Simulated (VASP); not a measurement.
# RbTe4 (P4/mmm) in VASP: notebook

Runs on RbTe4. Level: PBE+D3(BJ). Tasks: relaxation of cell and atoms, single point.

Program: VASP 6.6.1. These are calculated values, not measurements. Logs are shortened: lines on timing, memory, paths and dates and some standing lists are left out, and cuts for length are marked.

## Step 1: The crystal as given

It takes space group P4/mmm (No. 123, tetragonal). The conventional cell has a = 4.348 Å, b = 4.348 Å, c = 9.751 Å, α = 90.00°, β = 90.00°, γ = 90.00°. Around Rb (site symmetry 4/mmm) lie 8 Te at 3.73 Å. Te (site symmetry 2mm) is surrounded by 4 Te at 3.07 Å.

The cell was built by a generator and needn't be a form met in nature.

## Step 2: Relaxation of cell and atoms, PBE+D3(BJ)

Input file INCAR:

```
SYSTEM = RbTe4
PREC = Accurate ; ENCUT = 600
EDIFF = 1E-6 ; ISMEAR = 0
SIGMA = 0.1 ; LREAL = .FALSE.
LASPH = .TRUE. ; NELM = 80
ALGO = Fast ; ISIF = 3
LWAVE = .FALSE. ; LCHARG = .FALSE.
GGA = PE ; IVDW = 12
IBRION = 2 ; NSW = 100
EDIFFG = -0.01
```

Input file KPOINTS:

```
Automatic mesh
0
G
  10 10 4
  0 0 0
```

Input file POSCAR:

```
RbTe4
1.0
    4.3480951112      0.0000000000      0.0000000000
    0.0000000000      4.3480951112      0.0000000000
    0.0000000000      0.0000000000      9.7509707172
Rb Te
1 4
Direct
    0.5000000000      0.5000000000      0.0000000000
    0.5000000000      0.0000000000      0.6892188900
    0.0000000000      0.5000000000      0.6892188900
    0.5000000000      0.0000000000      0.3107811100
    0.0000000000      0.5000000000      0.3107811100
```

Potentials or basis: VASP PAW PBE potentials, release 64 (Rb_sv, Te).

The run is started by

```console
$ cat potpaw_PBE.64/Rb_sv/POTCAR potpaw_PBE.64/Te/POTCAR > POTCAR
$ mpirun -np 1 vasp_std > vasp.out
```

OUTCAR:

```text
SYSTEM = RbTe4
   PREC = Accurate
   ENCUT = 600
   EDIFF = 1E-6
   ISMEAR = 0
   LREAL = .FALSE.
   LASPH = .TRUE.
   NELM = 80
   ISIF = 3
   GGA = PE
   IVDW = 12
   IBRION = 2
   NSW = 100
   EDIFFG = -0.01
 IVDW          = 12

 ion  position               nearest neighbor table
   1  0.500  0.500  0.000-   2 3.73   3 3.73   4 3.73   5 3.73   2 3.73   4 3.73   3 3.73   5 3.73

   2  0.500  0.000  0.689-   3 3.07   3 3.07   3 3.07   3 3.07   1 3.73   1 3.73
   3  0.000  0.500  0.689-   2 3.07   2 3.07   2 3.07   2 3.07   1 3.73   1 3.73
   4  0.500  0.000  0.311-   5 3.07   5 3.07   5 3.07   5 3.07   1 3.73   1 3.73
   5  0.000  0.500  0.311-   4 3.07   4 3.07   4 3.07   4 3.07   1 3.73   1 3.73

  LATTYP: Found a simple tetragonal cell.
 ALAT       =     4.3480951112
 C/A-ratio  =     2.2425845037

  Lattice vectors:

 A1 = (   4.3480951112,   0.0000000000,   0.0000000000)
 A2 = (   0.0000000000,   4.3480951112,   0.0000000000)
 A3 = (   0.0000000000,   0.0000000000,   9.7509707172)

Analysis of symmetry for initial positions (statically):
=====================================================================
 Subroutine PRICEL returns:
 Original cell was already a primitive cell.

 Routine SETGRP: Setting up the symmetry group for a
 simple tetragonal supercell.

 Subroutine GETGRP returns: Found 16 space group operations
 (whereof 16 operations were pure point group operations)
 out of a pool of 16 trial point group operations.

The static configuration has the point symmetry D_4h.

Analysis of symmetry for dynamics (positions and initial velocities):
=====================================================================
 Subroutine PRICEL returns:
 Original cell was already a primitive cell.

 Routine SETGRP: Setting up the symmetry group for a
 simple tetragonal supercell.

 Subroutine GETGRP returns: Found 16 space group operations
 (whereof 16 operations were pure point group operations)
 out of a pool of 16 trial point group operations.

The dynamic configuration has the point symmetry D_4h.

 Subroutine INISYM returns: Found 16 space group operations
 (whereof 16 operations are pure point group operations),
 and found     1 'primitive' translations

----------------------------------------------------------------------------------------

                                     Primitive cell

  volume of cell :     184.3512

  direct lattice vectors                    reciprocal lattice vectors
     4.348095111  0.000000000  0.000000000     0.229985769  0.000000000  0.000000000
     0.000000000  4.348095111  0.000000000     0.000000000  0.229985769  0.000000000
     0.000000000  0.000000000  9.750970717     0.000000000  0.000000000  0.102553892

  length of vectors
     4.348095111  4.348095111  9.750970717     0.229985769  0.229985769  0.102553892

  position of ions in fractional coordinates (direct lattice)
     0.500000000  0.500000000  0.000000000
     0.500000000  0.000000000  0.689218890
     0.000000000  0.500000000  0.689218890
     0.500000000  0.000000000  0.310781110
     0.000000000  0.500000000  0.310781110

  ion indices of the primitive-cell ions
   primitive index   ion index
                 1           1
                 2           2
                 3           3
                 4           4
                 5           5

----------------------------------------------------------------------------------------

 KPOINTS: Automatic mesh

Automatic generation of k-mesh.
 Grid dimensions read from file:
 generate k-points for:   10   10    4

 Generating k-lattice:

  Cartesian coordinates                     Fractional coordinates (reciprocal lattice)
     0.022998577  0.000000000  0.000000000     0.100000000  0.000000000  0.000000000
     0.000000000  0.022998577  0.000000000     0.000000000  0.100000000  0.000000000
     0.000000000  0.000000000  0.025638473     0.000000000  0.000000000  0.250000000

  Length of vectors
     0.022998577  0.022998577  0.025638473

  Shift w.r.t. Gamma in fractional coordinates (k-lattice)
     0.000000000  0.000000000  0.000000000

 Subroutine IBZKPT returns following result:
 ===========================================

 Found     63 irreducible k-points:

 Following reciprocal coordinates:
            Coordinates               Weight
  0.000000  0.000000  0.000000      1.000000
  0.100000  0.000000  0.000000      4.000000
  0.200000  0.000000  0.000000      4.000000
  0.300000  0.000000  0.000000      4.000000
  0.400000  0.000000  0.000000      4.000000
  0.500000  0.000000  0.000000      2.000000
[... 16 lines left out ...]
  0.100000  0.000000  0.250000      8.000000
  0.200000  0.000000  0.250000      8.000000
 [... further k-points ...]
   k-points           NKPTS =     63   k-points in BZ     NKDIM =     63   number of bands    NBANDS=     20
   number of dos      NEDOS =    301   number of ions     NIONS =      5
   total plane-waves  NPLWV = 103680
   dimension x,y,z NGX =    36 NGY =   36 NGZ =   80
   dimension x,y,z NGXF=    72 NGYF=   72 NGZF=  160
   ions per type =               1   4
   NGX,Y,Z   is equivalent  to a cutoff of  13.76, 13.76, 13.64 a.u.
   NGXF,Y,Z  is equivalent  to a cutoff of  27.53, 27.53, 27.28 a.u.
 SYSTEM =  RbTe4
   PREC   = accura    normal or accurate (medium, high low for compatibility)
   ISTART =      0    job   : 0-new  1-cont  2-samecut
   ICHARG =      2    charge: 1-file 2-atom 10-const
   ISPIN  =      1    spin polarized calculation?
   LNONCOLLINEAR =      F non collinear calculations
   LSORBIT =      F    spin-orbit coupling
   LASPH  =      T    aspherical Exc in radial PAW
   ENCUT  =  600.0 eV  44.10 Ry    6.64 a.u.   8.68  8.68 19.48*2*pi/ulx,y,z
   NELM   =     80;   NELMIN=  2; NELMDL= -5     # of ELM steps
   EDIFF  = 0.1E-05   stopping-criterion for ELM
   LREAL  =      F    real-space projection
   EDIFFG = -.1E-01   stopping-criterion for IOM
   NSW    =    100    number of steps for IOM
   IBRION =      2    ionic relax: 0-MD 1-quasi-New 2-CG
   NFREE  =      1    steps in history (QN), initial steepest desc. (CG)
   ISIF   =      3    stress and relaxation
   ISYM   =      2    0-nonsym 1-usesym 2-fastsym
   POTIM  = 0.5000    time-step for ionic-motion
   TEBEG  =    0.0;   TEEND  =   0.0 temperature during run
   PSTRESS=    0.0 pullay stress
   NELECT =      33.0000    total number of electrons
   NUPDOWN=      -1.0000    fix difference up-down
   EMIN   =  10.00;   EMAX   =-10.00  energy-range for DOS
   EFERMI =   0.00;   METHOD = LEGACY
   ISMEAR =     0;   SIGMA  =   0.10  broadening in eV -4-tet -1-fermi 0-gaus
   EFERMI_NEDOS =   21; number of points for ismear=-14 and -15
   IALGO  =     68    algorithm
   IMIX   =      4    mixing-type and parameters
     AMIX     =   0.40;   BMIX     =  1.00
     AMIX_MAG =   1.60;   BMIX_MAG =  1.00
  volume/ion in A,a.u.               =      36.87       248.81
  Fermi-wavevector in a.u.,A,eV,Ry     =   0.922637  1.743531 11.582081  0.851259
  Thomas-Fermi vector in A             =   2.048186
   LORBIT       =      0    0 simple, 1 ext, 2 COOP (PROOUT), +10 PAW based schemes
   GGA     = PE    functional components
   LHFCALC =     F    Hartree Fock is set to
   AEXX    =    0.0000 exact exchange contribution
   IVDW    =    12    specifies the selected vdW correction
   LEPSILON=     F    determine dielectric tensor
   LRPA    =     F    only Hartree local field effects (RPA)
 conjugate gradient relaxation of ions
 non-spin polarized calculation
 RMM-DIIS sequential band-by-band and
 Gauss-broadening in eV      SIGMA  =   0.10
  energy-cutoff  :      600.00
  volume of cell :      184.35
 maximum number of plane-waves:      6191
 NGX is ok and might be reduce to    36
   NGX = 17   NGY = 17   NGZ = 39

--------------------------------------- Ionic step        1  -------------------------------------------

 number of electron      33.0000002 magnetization

 Free energy of the ion-electron system (eV)
  ---------------------------------------------------
  ext. energy  EPLUGINS =         0.00000000
  ---------------------------------------------------
  free energy    TOTEN  =       -14.84451223 eV

  energy without entropy =      -14.82818608  energy(sigma->0) =      -14.83634916

------------------------ aborting loop because EDIFF is reached ----------------------------------------

 Edisp (eV)   -1.80845

 E8    (eV) :    -0.8597

  FORCE on cell =-STRESS in cart. coord.  units (eV):
  Direction    XX          YY          ZZ          XY          YZ          ZX
  --------------------------------------------------------------------------------------
  -------------------------------------------------------------------------------------
  Total       0.25539     0.25539     0.18140     0.00000     0.00000     0.00000
  in kB       2.21959     2.21959     1.57653     0.00000     0.00000     0.00000
  external pressure =        2.01 kB  Pullay stress =        0.00 kB
[... 106 lines left out ...]
  FREE ENERGIE OF THE ION-ELECTRON SYSTEM (eV)
  ---------------------------------------------------
  free  energy   TOTEN  =       -16.6535727194 eV

  energy  without entropy=      -16.6374896539  energy(sigma->0) =      -16.64553119

[... ionic steps 4 to 7 ...]

--------------------------------------- Ionic step        8  -------------------------------------------

 number of electron      33.0000002 magnetization

------------------------ aborting loop because EDIFF is reached ----------------------------------------

 Edisp (eV)   -1.79036

 E8    (eV) :    -0.8510
[... 75 lines left out ...]
  energy  without entropy=      -16.6377769587  energy(sigma->0) =      -16.64587472

--------------------------------------- Ionic step       10  -------------------------------------------

 number of electron      33.0000002 magnetization

 Free energy of the ion-electron system (eV)
  ---------------------------------------------------
  ext. energy  EPLUGINS =         0.00000000
  ---------------------------------------------------
  free energy    TOTEN  =       -14.86101599 eV

  energy without entropy =      -14.84478378  energy(sigma->0) =      -14.85289989

 E-fermi :   4.3439     XC(G=0):  -8.3952

 val. band max:        4.3396428532   @ k =   0.5000   0.1000   0.2500
 cond. band min:       4.3450933231   @ k =   0.5000   0.1000   0.5000
 fundamental gap:      0.0054504699
 Fermi energy:         4.3438800609

 k-point     1 :       0.0000    0.0000    0.0000
  band No.  band energies     occupation
      1     -23.0528      2.00000
      2      -8.6869      2.00000
      3      -8.5510      2.00000
      4      -7.1276      2.00000
      5      -7.1276      2.00000
      6      -6.9853      2.00000
[... 12 lines left out ...]
     19       6.9722      0.00000
[... 513 lines left out ...]
      4      -7.2006      2.00000
      5      -7.1209      2.00000
      6      -6.9942      2.00000
[... 12 lines left out ...]
     19       5.8131      0.00000
     20       6.0731      0.00000

 [... further k-points ...]

------------------------ aborting loop because EDIFF is reached ----------------------------------------

 Edisp (eV)   -1.79300

 E8    (eV) :    -0.8521

  FORCE on cell =-STRESS in cart. coord.  units (eV):
  Direction    XX          YY          ZZ          XY          YZ          ZX
  --------------------------------------------------------------------------------------
  -------------------------------------------------------------------------------------
  Total       0.01922     0.01922    -0.01149     0.00000     0.00000     0.00000
  in kB       0.16589     0.16589    -0.09919     0.00000     0.00000     0.00000
  external pressure =        0.08 kB  Pullay stress =        0.00 kB
[... 20 lines left out ...]
  FREE ENERGIE OF THE ION-ELECTRON SYSTEM (eV)
  ---------------------------------------------------
  free  energy   TOTEN  =       -16.6540190102 eV

  energy  without entropy=      -16.6377868017  energy(sigma->0) =      -16.64590291

 reached required accuracy - stopping structural energy minimisation
```

It took 18 min on 1 thread of Intel Xeon Platinum 8488C (Sapphire Rapids), shared host; peak memory 0.52 GiB.

Results:

* Free energy: -16.6540 eV
* Relaxed volume: 37.12 Å³/atom
* Relaxed cell: a = 4.353 Å, b = 4.353 Å, c = 9.796 Å, α = 90.00°, β = 90.00°, γ = 90.00°
* Space group after relaxing (to 0.05 Å): P4/mmm (No. 123)
* Energy gained by relaxing: 0.2 meV/atom
* Ionic steps: 10
* Pressure after relaxing: 0.0 GPa
* Dispersion energy per atom: -0.359 eV

Step by step:
```csv
step,energy change (eV),largest force (eV/Å),pressure (GPa),volume (Å³)
1,0.0000,0.0164,0.20,184.35
2,-0.0006,0.0140,-0.06,185.59
3,-0.0006,0.0145,-0.01,185.29
4,-0.0006,0.0149,0.00,185.26
5,-0.0007,0.0143,0.01,185.35
6,-0.0008,0.0143,0.00,185.62
7,-0.0009,0.0114,-0.02,185.75
8,-0.0010,0.0062,-0.06,185.96
9,-0.0010,0.0046,-0.05,185.87
10,-0.0011,0.0014,0.01,185.59
```

Final structure:
```yaml
crystal:
  lattice:
    - [4.35266, 0.00000, 0.00000]
    - [0.00000, 4.35266, 0.00000]
    - [0.00000, 0.00000, 9.79576]
  atoms:
    - { symbol: Rb, position: [0.50000, 0.50000, 0.00000] }
    - { symbol: Te, position: [0.50000, 0.00000, 0.69052] }
    - { symbol: Te, position: [0.00000, 0.50000, 0.69052] }
    - { symbol: Te, position: [0.50000, 0.00000, 0.30948] }
    - { symbol: Te, position: [0.00000, 0.50000, 0.30948] }
```

Levels at points of the mesh, in eV from the Fermi level:
```
           k point  band 14  band 15  band 16  band 17  band 18  band 19
(0.00, 0.00, 0.00)    -2.33    -0.41     1.24     1.42     2.63     2.63
(0.50, 0.00, 0.00)    -1.42    -1.34    -1.23    -1.19    -0.98    -0.91
(0.50, 0.50, 0.00)    -2.13    -0.80    -0.80     2.13     2.88     4.29
(0.00, 0.00, 0.50)    -2.89    -0.23     0.88     2.08     2.60     2.60
(0.50, 0.00, 0.50)    -1.43    -1.30    -1.25    -1.22    -1.06    -1.05
(0.50, 0.50, 0.50)    -2.25    -0.61    -0.61     2.56     3.36     3.67
```

Caveat: the bands computed are all filled at some k points, so no gap is given.

(Continued in part 2 of 3.)

In VASP's log, the TOTEN of an electronic step leaves out the dispersion correction, which the final TOTEN includes.

Follow-up:

The output of the VASP run above holds a warning:

```
Your highest band is occupied at some k-points! Unless you are
performing a calculation for an insulator or semiconductor, without
unoccupied bands, you have included TOO FEW BANDS!! Please increase
the parameter NBANDS in file INCAR to ensure that the highest band
is unoccupied at all k-points. It is always recommended to include
a few unoccupied bands to accelerate the convergence of
molecular-dynamics runs (even for insulators or semiconductors),
since the presence of unoccupied bands improves wavefunction
prediction and helps to suppress 'band-crossings'.
```

With 20 bands the highest one wasn't always empty. A run without an empty band can't tell whether further states should be occupied, and if they should, its results are off.

The run was repeated with this line in the INCAR, all else as before:

```
NBANDS = 28
```

The warning no longer appears.

|  | first run | second run |
| --- | --- | --- |
| energy per atom, σ → 0 (eV) | -3.3292 | -3.3292 |
| relaxed volume per atom (Å³) | 37.12 | 37.13 |
| relaxed length of the first cell vector (Å) | 4.353 | 4.353 |
| relaxed length of the third cell vector (Å) | 9.796 | 9.797 |

Here the values hardly move, which could only be known by checking.

Both runs used VASP 6.6.1, the later one in a build with local bug fixes. The second took 43 min on one core of an Intel Xeon Platinum 8375C, on a shared host.
